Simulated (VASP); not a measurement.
# GW on BiTeI, part 3 of 4

Wanted: how far GW moves the Kohn-Sham levels of BiTeI. The cell has space group P3m1, a computed entry that need not be the common form of this compound. The start joins lattice constants measured in a paper with the fractional positions of a database entry.

VASP 6.6.1, plane waves and PAW; the level of theory is named at each step.

So far. Step 2 (Ground state): The cell has a gap of 1.05 eV on mesh and path. Spin-orbit coupling is left out, which can shift or reorder these edges. Forces of up to 0.24 eV/Å remain in these settings. Step 3 (Empty bands, functional LDA): WAVECAR now holds 568 bands for 30 electrons. Its independent-particle dielectric tensor has xx, yy, zz = 16.7, 16.7, 14.8 on this mesh.

**4. evGW0 (continued)**

Level of this step: evGW0 on LDA; plane waves and PAW (Bi_d_GW, Te_GW, I_GW) (VASP).

Parts of OUTCAR (step 4):

```text
The static configuration has the point symmetry C_3v.

 Found     10 irreducible k-points:

   k-points           NKPTS =     10   k-points in BZ     NKDIM =     36   number of bands    NBANDS=    568

   NELECT =      30.0000    total number of electrons

 E-fermi :   3.8340

 QP shifts <psi_nk| G(iteration)W_0 |psi_nk>: iteration 1
 for sc-GW calculations column KS-energies equals QP-energies in previous step
 and V_xc(KS)=  KS-energies - (<T + V_ion + V_H > + <T+V_H+V_ion>^1  + <V_x>^1)
 k-point   1 :       0.0000    0.0000    0.0000
  band No.  KS-energies  QP-energies   sigma(KS)   V_xc(KS)     V^pw_x(r,r')   Z            occupation Imag(sigma)
    ...
     12       1.9300       0.8312     -12.8191     -11.4835     -13.8968       0.8226       2.0000       0.6412
     13       2.4414       1.5447     -12.2258     -11.1350     -12.9900       0.8220       2.0000       0.5301
     14       2.4414       1.5447     -12.2258     -11.1350     -12.9900       0.8220       2.0000       0.5301
     15       2.4997       1.8059     -11.7844     -10.9441     -12.2756       0.8258       2.0000       0.4713
     16       4.8375       5.5239      -9.7580     -10.5801      -6.7380       0.8350       0.0000      -0.5323
     17       5.3813       6.1004     -10.2697     -11.1322      -7.2701       0.8337       0.0000      -0.5448
     18       5.3813       6.1004     -10.2697     -11.1322      -7.2701       0.8337       0.0000      -0.5448
     19       9.1642      10.0616      -7.3819      -8.4399      -3.6372       0.8482       0.0000      -0.7667
    ...

 k-point   2 :       0.3333    0.0000    0.0000
  band No.  KS-energies  QP-energies   sigma(KS)   V_xc(KS)     V^pw_x(r,r')   Z            occupation Imag(sigma)
    ...
     12       0.7748      -0.3467     -12.2359     -10.8786     -13.5238       0.8263       2.0000       0.7350
     13       1.6889       0.7307     -11.8028     -10.6431     -12.6221       0.8263       2.0000       0.5791
     14       2.5152       1.5213     -12.5642     -11.3526     -13.3617       0.8203       2.0000       0.5433
     15       2.8494       2.0900     -12.1511     -11.2283     -12.5059       0.8230       2.0000       0.4318
     16       4.9394       5.6296      -9.6230     -10.4481      -6.7173       0.8365       0.0000      -0.5058
     17       5.8019       6.5414     -10.0548     -10.9416      -7.0514       0.8339       0.0000      -0.5552
     18       6.6463       7.4679     -10.2439     -11.2261      -7.0004       0.8366       0.0000      -0.6362
     19       7.7318       8.4537      -7.1324      -7.9849      -3.7511       0.8468       0.0000      -0.6676
    ...

 k-point   3 :       0.3333    0.3333    0.0000
  band No.  KS-energies  QP-energies   sigma(KS)   V_xc(KS)     V^pw_x(r,r')   Z            occupation Imag(sigma)
    ...
     12       0.1754      -1.0358     -11.9723     -10.5143     -13.3872       0.8307       2.0000       0.8036
     13       0.9944      -0.1166     -11.7816     -10.4347     -12.9534       0.8249       2.0000       0.6943
     14       1.1783       0.0916     -11.6256     -10.3109     -12.7824       0.8266       2.0000       0.6951
     15       1.8670       0.9149     -11.7244     -10.5751     -12.4857       0.8284       2.0000       0.5678
     16       6.6961       7.5403     -10.4119     -11.4222      -7.0666       0.8355       0.0000      -0.6729
     17       7.0438       7.9666     -10.4697     -11.5730      -7.0086       0.8364       0.0000      -0.7078
     18       7.1422       8.0651     -10.6300     -11.7314      -7.1994       0.8380       0.0000      -0.7084
     19       9.2484      10.0296      -7.3359      -8.2590      -3.7071       0.8463       0.0000      -0.7505
    ...

 QP shifts <psi_nk| G(iteration)W_0 |psi_nk>: iteration 2
 k-point   1 :       0.0000    0.0000    0.0000
  band No. old QP-enery  QP-energies   sigma(KS)   T+V_ion+V_H  V^pw_x(r,r')   Z            occupation Imag(sigma)
    ...
     12       0.8312       0.6954     -12.7464      13.4134     -13.8968       0.8269       2.0000       0.6658
     13       1.5447       1.4327     -12.1671      13.5764     -12.9900       0.8269       2.0000       0.5445
     14       1.5447       1.4327     -12.1671      13.5764     -12.9900       0.8269       2.0000       0.5445
     15       1.8059       1.7211     -11.7400      13.4439     -12.2756       0.8310       2.0000       0.4822
     16       5.5239       5.5570      -9.8543      15.4176      -6.7380       0.8386       0.0000      -0.5648
     17       6.1004       6.1269     -10.3815      16.5136      -7.2701       0.8373       0.0000      -0.5818
     18       6.1004       6.1269     -10.3815      16.5136      -7.2701       0.8373       0.0000      -0.5818
     19      10.0616      10.1351      -7.4557      17.6041      -3.6372       0.8473       0.0000      -0.7898
    ...

 QP shifts <psi_nk| G(iteration)W_0 |psi_nk>: iteration 3
 k-point   1 :       0.0000    0.0000    0.0000
  band No. old QP-enery  QP-energies   sigma(KS)   T+V_ion+V_H  V^pw_x(r,r')   Z            occupation Imag(sigma)
    ...
     12       0.6954       0.6776     -12.7396      13.4134     -13.8968       0.8270       2.0000       0.6682
     13       1.4327       1.4173     -12.1622      13.5764     -12.9900       0.8273       2.0000       0.5454
     14       1.4327       1.4173     -12.1622      13.5764     -12.9900       0.8273       2.0000       0.5454
     15       1.7211       1.7090     -11.7373      13.4439     -12.2756       0.8312       2.0000       0.4825
     16       5.5570       5.5558      -9.8620      15.4176      -6.7380       0.8390       0.0000      -0.5672
     17       6.1269       6.1244     -10.3896      16.5136      -7.2701       0.8376       0.0000      -0.5840
     18       6.1269       6.1244     -10.3896      16.5136      -7.2701       0.8376       0.0000      -0.5840
     19      10.1351      10.1399      -7.4633      17.6041      -3.6372       0.8474       0.0000      -0.7928
    ...

 QP shifts <psi_nk| G(iteration)W_0 |psi_nk>: iteration 4
 k-point   1 :       0.0000    0.0000    0.0000
  band No. old QP-enery  QP-energies   sigma(KS)   T+V_ion+V_H  V^pw_x(r,r')   Z            occupation Imag(sigma)
    ...
     12       0.6776       0.6751     -12.7388      13.4134     -13.8968       0.8271       2.0000       0.6685
     13       1.4173       1.4151     -12.1617      13.5764     -12.9900       0.8276       2.0000       0.5455
     14       1.4173       1.4151     -12.1617      13.5764     -12.9900       0.8276       2.0000       0.5455
     15       1.7090       1.7071     -11.7371      13.4439     -12.2756       0.8313       2.0000       0.4825
     16       5.5558       5.5551      -9.8627      15.4176      -6.7380       0.8390       0.0000      -0.5674
     17       6.1244       6.1235     -10.3902      16.5136      -7.2701       0.8376       0.0000      -0.5842
     18       6.1244       6.1235     -10.3902      16.5136      -7.2701       0.8376       0.0000      -0.5842
     19      10.1399      10.1400      -7.4640      17.6041      -3.6372       0.8474       0.0000      -0.7931
    ...

[... 7 parts as in an earlier step ...]

[... 26 further parts left out ...]
```

Numbers from this step:

```yaml
quasiparticle_gap_on_the_mesh: 2.423 eV
smallest_direct_quasiparticle_gap_on_the_mesh: 2.423 eV
gap_of_the_starting_orbitals_on_the_mesh: 1.084 eV
```

QP gap by iteration, by row:

```
iteration  gap (eV)  direct gap (eV)
        1     2.316            2.316
        2     2.413            2.413
        3     2.422            2.422
        4     2.423            2.423
```

GW takes the gap from 1.084 to 2.423 eV. The mesh misses a band edge: at the starting level the path gave a gap 0.04 eV smaller. Spin-orbit coupling is left out. The value holds for 568 bands, ENCUTGW = 170 eV and this mesh, and isn't shown to be converged in them. VASP warns that the automatic setting of its frequency mesh failed and advises more k points, so the value is in doubt.

**5. Orbitals for another starting point**

This step: LDA; plane waves and PAW (Bi_d_GW, Te_GW, I_GW) (VASP 6.6.1).

A hybrid converges faster from good orbitals, so a cheap LDA run writes WAVECAR first.

INCAR reads:

```
SYSTEM = BiTeI
PREC = Accurate
ENCUT = 300
EDIFF = 1E-05
NELM = 100
ISMEAR = 0
SIGMA = 0.01
LREAL = .FALSE.
ALGO = Normal
GGA = CA
NBANDS = 21
LORBIT = 11
LWAVE = .TRUE.
LCHARG = .FALSE.
KPAR = 4
NCORE = 2
```

POSCAR reads:

```
BiTeI
1.0
    4.3390000000      0.0000000000      0.0000000000
   -2.1695000000      3.7576842300      0.0000000000
    0.0000000000      0.0000000000      6.8540000000
Bi Te I
1 1 1
Direct
    0.0000000000      0.0000000000      0.9213349277
    0.6666666700      0.3333333300      0.6738720425
    0.3333333300      0.6666666700      0.2240930198
```

KPOINTS reads:

```
Automatic mesh
0
Gamma
3 3 4
0 0 0
```

The projector-augmented-wave data sets are Bi_d_GW, Te_GW and I_GW (LDA family, release 64).

Started as:

```console
$ mpirun -np 8 vasp_std
```

What it wrote:

```text
[banner, memory and clock lines left out]
running    8 mpi-ranks, on    1 nodes
 distrk:  each k-point on    2 cores,    4 groups
 distr:  one band on    2 cores,    1 groups

 POSCAR found type information on POSCAR BiTeI
 POSCAR found :  3 types and       3 ions
 LDA part: xc-table for (Slater(with rela. corr.)+CA(PZ))
 , standard interpolation
 POSCAR, INCAR and KPOINTS ok, starting setup
 FFT: planning ... GRIDC
 FFT: planning ... GRID_SOFT
 FFT: planning ... GRID
 WAVECAR not read
 entering main loop
       N       E                     dE             d eps       ncg     rms          rms(c)
DAV:   1     0.178385302050E+03    0.17839E+03   -0.12379E+04   598   0.112E+03
DAV:   2     0.510225683348E+01   -0.17328E+03   -0.16508E+03   524   0.335E+02
DAV:   3    -0.105475962651E+02   -0.15650E+02   -0.15412E+02   595   0.893E+01
[... 5 lines left out ...]
DAV:   9    -0.113346374679E+02    0.26475E-03   -0.10918E-03   518   0.259E-01    0.382E-02
DAV:  10    -0.113346422611E+02   -0.47932E-05   -0.38600E-04   553   0.110E-01    0.109E-02
DAV:  11    -0.113346422052E+02    0.55829E-07   -0.32663E-05   455   0.505E-02
   1 F= -.11334642E+02 E0= -.11334642E+02  d E =0.000000E+00
 writing wavefunctions
```

Wall time 3 s (8 MPI ranks of AMD EPYC 7R43, shared host); peak memory 1 GiB.

Parts of OUTCAR (step 5):

```text
   k-points           NKPTS =     10   k-points in BZ     NKDIM =     10   number of bands    NBANDS=     21

   NELECT =      30.0000    total number of electrons

 E-fermi :   3.6811
[... 16 lines left out ...]
  Total       -0.7332892     -0.7332892     -1.2918816      0.0000000      0.0000000      0.0000000
  in kB      -10.5131248    -10.5131248    -18.5216324      0.0000000      0.0000000      0.0000000
  external PRESSURE =     -13.1826273 kB  Pullay stress =       0.0000000 kB

 POSITION                                       TOTAL-FORCE (eV/Angst)
 -----------------------------------------------------------------------------------
      0.00000      0.00000      6.31483        -0.000000      0.000000     -0.178621
      2.16950      1.25256      4.61872         0.000000     -0.000000      0.238309
     -0.00000      2.50512      1.53593        -0.000000      0.000000     -0.059689
 -----------------------------------------------------------------------------------
    total drift:                                0.000005     -0.000003     -0.005336

  FREE ENERGIE OF THE ION-ELECTRON SYSTEM (eV)
  ---------------------------------------------------
  free  energy   TOTEN  =       -11.3346422052 eV

  energy  without entropy=      -11.3346422052  energy(sigma->0) =      -11.33464221

[... 7 parts as in an earlier step ...]

[... 9 further parts left out ...]
```

Numbers from this step:

- Fermi energy: 3.681 eV
- pressure: -1.318 GPa

The run ends at a pressure of -1.32 GPa, with forces up to 0.24 eV/Å.

**6. Another starting point**

This step: HSE06; plane waves and PAW (Bi_d_GW, Te_GW, I_GW) (VASP 6.6.1).

To see how much the result owes to its start, the ground state is made again with HSE06. A small SIGMA keeps every occupation at zero or full.

INCAR reads:

```
SYSTEM = BiTeI
PREC = Accurate
ENCUT = 300
EDIFF = 1E-08
NELM = 100
ISMEAR = 0
SIGMA = 0.01
LREAL = .FALSE.
ALGO = Normal
LHFCALC = .TRUE.
AEXX = 0.25
GGA = PE
HFSCREEN = 0.2
LASPH = .TRUE.
NBANDS = 21
PRECFOCK = Fast
LORBIT = 11
LWAVE = .TRUE.
LCHARG = .FALSE.
KPAR = 4
```

POSCAR is that of step 5.

KPOINTS is that of step 5.

The run starts from files that an earlier step left in the folder.

Started as:

```console
$ mpirun -np 8 vasp_std
```

What it wrote:

```text
[banner, memory and clock lines left out]
running    8 mpi-ranks, on    1 nodes
 distrk:  each k-point on    2 cores,    4 groups
 distr:  one band on    1 cores,    2 groups

 POSCAR found type information on POSCAR BiTeI
 POSCAR found :  3 types and       3 ions
 [... a notice as in an earlier step ...]

|                                                                             |
|               ----> ADVICE to this user running VASP <----                  |
|                                                                             |
|     You enforced a specific xc type in the INCAR file but a different       |
|     [... a line on the potential file left out ...]
|     I HOPE YOU KNOW WHAT YOU ARE DOING!                                     |
|                                                                             |

 LDA part: xc-table for (Slater+PW92), standard interpolation
 [... a notice as in an earlier step ...]

 found WAVECAR, reading the header
  number of bands has changed, file:    21 present:    22
  trying to continue reading WAVECAR, but it might fail
 POSCAR, INCAR and KPOINTS ok, starting setup
 FFT: planning ... GRIDC
 FFT: planning ... GRID_SOFT
 FFT: planning ... GRID
 reading WAVECAR
 random initialization beyond band           21
 the WAVECAR file was read successfully
 initial charge from wavefunction
 entering main loop
       N       E                     dE             d eps       ncg     rms          rms(c)
DAV:   1    -0.116465203215E+02   -0.11647E+02   -0.11236E+00   520   0.170E+01    0.110E+00
DAV:   2    -0.116472677669E+02   -0.74745E-03   -0.85591E-02   654   0.304E+00    0.785E-01
DAV:   3    -0.116391624198E+02    0.81053E-02   -0.14921E-02   580   0.172E+00    0.437E-01
[... 10 lines left out ...]
DAV:  14    -0.116379260372E+02   -0.51657E-07   -0.25335E-08   500   0.115E-03    0.112E-03
DAV:  15    -0.116379260616E+02   -0.24395E-07   -0.16172E-08   514   0.797E-04    0.689E-04
DAV:  16    -0.116379260707E+02   -0.90367E-08   -0.58317E-09   398   0.550E-04
   1 F= -.11637926E+02 E0= -.11637926E+02  d E =0.000000E+00
 writing wavefunctions
```

The job ended after 2.2 min (8 MPI ranks; peak memory 2 GiB; 18 min of CPU time).

From OUTCAR (step 6):

```text
   k-points           NKPTS =     10   k-points in BZ     NKDIM =     36   number of bands    NBANDS=     22

   NELECT =      30.0000    total number of electrons

  exchange ACFDT corr.  =         0.00000000  see jH, gK, PRB 81, 115126
[... 9 lines left out ...]
     14       2.1505      2.00000
     15       2.3502      2.00000
     16       5.3308      0.00000
     17       5.8336      0.00000
     18       5.8336      0.00000
     19       9.8747      0.00000
     20      10.3359      0.00000
    ...

 POSITION                                       TOTAL-FORCE (eV/Angst)
 -----------------------------------------------------------------------------------
      0.00000      0.00000      6.31483         0.000000     -0.000000     -0.249697
      2.16950      1.25256      4.61872         0.000000     -0.000000      0.325370
     -0.00000      2.50512      1.53593        -0.000000      0.000000     -0.075674
 -----------------------------------------------------------------------------------
    total drift:                                0.000012     -0.000008     -0.007163

  FREE ENERGIE OF THE ION-ELECTRON SYSTEM (eV)
  ---------------------------------------------------
  free  energy   TOTEN  =       -11.6379260707 eV

  energy  without entropy=      -11.6379260707  energy(sigma->0) =      -11.63792607

[... 7 parts as in an earlier step ...]

[... 9 further parts left out ...]
```

The k-mesh is coarse for exact exchange; levels may shift by about 0.1 eV on a finer one. The PAW data sets were made with LDA, a small mismatch for this functional.

Numbers from this step:

* free energy (TOTEN): -11.64 eV
* Fermi energy: 3.449 eV
* gap on the k-mesh: 1.673 eV
* least direct gap on the k-mesh: 1.673 eV

**7. Empty bands, functional HSE06**

ALGO = Exact makes the empty bands from the converged ground state in one step. LOPTICS writes the k-derivatives of the orbitals (WAVEDER), which give the long-wavelength limit of the screening.

INCAR reads:

```
SYSTEM = BiTeI
PREC = Accurate
ENCUT = 300
ISMEAR = 0
SIGMA = 0.01
LREAL = .FALSE.
LHFCALC = .TRUE.
AEXX = 0.25
GGA = PE
HFSCREEN = 0.2
LASPH = .TRUE.
NBANDS = 568
PRECFOCK = Fast
ALGO = Exact
NELM = 1
LWAVE = .TRUE.
LCHARG = .FALSE.
LOPTICS = .TRUE.
NEDOS = 1000
CSHIFT = 0.1
```

POSCAR is that of step 6.

KPOINTS is that of step 6.

The WAVECAR or CHGCAR of an earlier step is read.

Started as:

```console
$ mpirun -np 8 vasp_std
```

What it wrote:

```text
[banner, memory and clock lines left out]
running    8 mpi-ranks, on    1 nodes
[...]
[... a notice as in an earlier step ...]

 [... a notice as in an earlier step ...]

 LDA part: xc-table for (Slater+PW92), standard interpolation
 found WAVECAR, reading the header
  number of bands has changed, file:    22 present:   568
  trying to continue reading WAVECAR, but it might fail
 POSCAR, INCAR and KPOINTS ok, starting setup
[...]
reading WAVECAR
 random initialization beyond band           22
 the WAVECAR file was read successfully
 initial charge from wavefunction
 entering main loop
       N       E                     dE             d eps       ncg     rms          rms(c)
DIA:   1    -0.116379260743E+02   -0.11638E+02    0.00000E+00     0   0.000E+00
   1 F= -.11637926E+02 E0= -.11637926E+02  d E =-.316631-120
 writing wavefunctions
 optical routines
 imaginary and real dielectric function
 recalculating local potential from charge density
 direction            1
 direction            2
 direction            3
```

Run time: 6.9 min. Hardware: 8 MPI ranks; peak memory 2.6 GiB.

Parts of OUTCAR (step 7):

```text
 POSITION                                       TOTAL-FORCE (eV/Angst)
 -----------------------------------------------------------------------------------
      0.00000      0.00000      6.31483        -0.000000      0.000000     -0.249669
      2.16950      1.25256      4.61872        -0.000000     -0.000000      0.325411
     -0.00000      2.50512      1.53593         0.000000     -0.000000     -0.075742
 -----------------------------------------------------------------------------------
    total drift:                                0.000013     -0.000007     -0.007115

  FREE ENERGIE OF THE ION-ELECTRON SYSTEM (eV)
  ---------------------------------------------------
  free  energy   TOTEN  =       -11.6379260743 eV

  energy  without entropy=      -11.6379260743  energy(sigma->0) =      -11.63792607

[... 2 parts as in an earlier step ...]

[... 1 further part left out ...]
[key lines of the parts left out:]
E-fermi :   3.3860
```

**Rerun on a finer frequency grid**

One thing was left open. The log of the run of evGW0 on LDA for BiTeI with 568 bands and a gap of 2.423 eV says:

```text
|     Automatic setting of frequency mesh for GW failed. Frequency mesh       |
|     properly not suitable for determining QP energies. Consider             |
|     increasing number of kpoints.                                           |
```

NOMEGA = 48 has to cover frequencies up to 344 eV, and near 10 eV its points are 2.12 eV apart. Its first step, 2.19 eV, is too large beside a starting gap of 1.08 eV. The warning suggests more k points, but the grid itself can be refined on the same mesh. A coarse grid also brings a wide broadening, because the default CSHIFT goes as OMEGAMAX/NOMEGA, and that shifts the quasiparticle levels.

The rerun takes more frequencies, sets the end of the grid's dense part (OMEGAMAX), and fixes CSHIFT so that grid and broadening can be tested one at a time. After a fresh ground state and empty bands, the GW step runs with these changes:

```diff
-NOMEGA = 48
+NOMEGA = 384
+MAXMEM = 1400
+OMEGAMAX = 30
+CSHIFT = 0.2
```

MAXMEM only caps each rank's memory. Started by `mpirun -np 8 vasp_std`, it gives these band edges in OUTCAR:

```text
 k-point   8 :       0.0000    0.0000    0.5000
  band No. old QP-enery  QP-energies   sigma(KS)   T+V_ion+V_H  V^pw_x(r,r')   Z            occupation Imag(sigma)
    ...
     15       2.9511       2.9477     -11.5261      14.4727     -11.8551       0.7508       2.0000       0.0225
     16       4.6066       4.6051     -10.3913      14.9959      -6.9866       0.7626       0.0000      -0.0345
```

The series that tests it:

| run | NOMEGA | OMEGAMAX (eV) | CSHIFT (eV) | spacing near 10 eV (eV) | grid warning | gap (eV) | wall time |
| --- | --- | --- | --- | --- | --- | --- | --- |
| first run | 48 | default | default | 2.12 | yes | 2.423 | 24 min |
| the same again | 48 | default | default | 2.12 | yes | 2.423 | 21 min |
| test | 192 | 30 | 0.4 | 0.31 | no | 1.682 | 27 min |
| test | 192 | 30 | 0.2 | 0.31 | no | 1.663 | 27 min |
| rerun | 384 | 30 | 0.2 | 0.15 | no | 1.657 | 41 min |

Doubling the grid from 192 to 384 points moves the gap by 6 meV, and the warning is gone. Halving the broadening from 0.4 to 0.2 eV moves it by 19 meV. So the frequency integration is now good to about 0.02 eV. The first run was on 8 MPI ranks of AMD EPYC 7R43 (Zen 3), shared host. The new runs used another build of VASP 6.6.1, on 8 MPI ranks of AMD EPYC (Zen 4) in a virtual machine, shared host.

The quasiparticle gap on this mesh is 1.66 eV, not 2.42 eV: the first grid put it 0.77 eV (46 %) too high. The GW correction to the starting gap is +0.57 eV in place of +1.34 eV. Any other number above that rests on the quasiparticle levels is still that of the coarse grid. Convergence in the bands, the response cutoff and the k mesh is a separate matter, which this test doesn't settle.

[end of part 3 of 4]

[Lines on the potential files, build, host, timing and source positions are cut from VASP's logs without a mark.]

[Logs are printed without paths, hosts, clocks, repeated set-up lines and the standing remarks that a program may print on its own settings, such as how far it seeks lower states.]

[Hosts, paths, dates, database ids (printed as entryN), source tags and the programs' standing remarks are cut or masked in the printed files.]

[Pressures printed for these runs are not shown converged in the cutoff: they can be off by several GPa and have the wrong sign.]

[In band tables of VASP the shares of atoms and orbitals are scaled to a sum of 1 inside the atoms' spheres.]
